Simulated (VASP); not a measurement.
Set up this calculation in VASP 6.6.1, as the native input.

```yaml
Task: single point
Functional: PBE
Potentials_or_basis: VASP PAW PBE potentials, release 64 (Mg_sv, Be, S)
Cutoff: 600 eV
k_mesh: 12 × 12 × 4
Occupations: gaussian, width 0.02 eV
Spin: no spin polarisation
Dipole_correction: no
Further_INCAR_settings: ALGO = Normal; EDIFF = 1e-06; NBANDS = 23
```

The structure of MgBeS3 lies in POSCAR:

```
MgBeS3
1.0
    3.7459145941      0.0000000000      0.0000000000
   -1.8729572970      3.2440571989      0.0000000000
    0.0000000000      0.0000000000      7.4588167739
Mg Be S
1 1 3
Direct
    0.6666666667      0.3333333333      0.2089673287
    0.3333333333      0.6666666667      0.6449886054
    0.3333333333      0.6666666667      0.3791798869
    0.0000000000      0.0000000000      0.0201103841
    0.0000000000      0.0000000000      0.7367537949
```

The input as run:

INCAR

```
ALGO = Normal ; EDIFF = 1E-6
ENCUT = 600 ; GGA = PE
GGA_COMPAT = False ; ISIF = 2
ISMEAR = 0 ; LASPH = True
LCHARG = False ; LREAL = False
LWAVE = False ; NBANDS = 23
NELM = 120 ; PREC = Accurate
SIGMA = 0.02
```

KPOINTS

```
k-points
0
Gamma
  12 12 4
```

Potentials or basis: VASP PAW PBE potentials, release 64 (Mg_sv, Be, S).

Run with:

```bash
$ cat potpaw_PBE.64/Mg_sv/POTCAR potpaw_PBE.64/Be/POTCAR potpaw_PBE.64/S/POTCAR > POTCAR
$ mpirun -np 1 vasp_std > vasp.out
```

Results of the run:

* Pressure: -0.1 GPa
* Largest force: 0.101 eV/Å
* Band gap on the k mesh: 1.47 eV, direct

Caveat: the cutoff is under 1.25 times the usual one of these potentials, so pressure, stress and relaxed cells hold a basis-set (Pulay) error.

Wall time 2.9 min on 1 thread of AMD EPYC 7R13 Processor (Zen 3), with other jobs on the host, peak memory 0.28 GiB.

Checking the settings:

There is a fault in the input of the VASP run above. ENCUT = 600 eV leaves little margin over the default cutoff (ENMAX) of the Mg_sv potential. An incomplete basis shows most in the stress, where it acts as a false pressure (Pulay stress), and so also in a relaxed cell. The usual choice for stresses is about 1.3 times the largest ENMAX.

So the calculation was run again with this line in the INCAR, all else as before:

```
ENCUT = 650
```

|  | first run | second run |
| --- | --- | --- |
| pressure (GPa) | -0.11 | -0.17 |
| gap on the k mesh (eV) | 1.47 | 1.47 |
| largest force on an atom (eV/Å) | 0.101 | 0.100 |

Here the changes are small in absolute terms, which could only be known by checking.

Both runs used VASP 6.6.1, the later one in a build with local bug fixes that don't change this comparison. The second took 130 s on one core of an Intel Xeon 6975P-C, on a shared host.
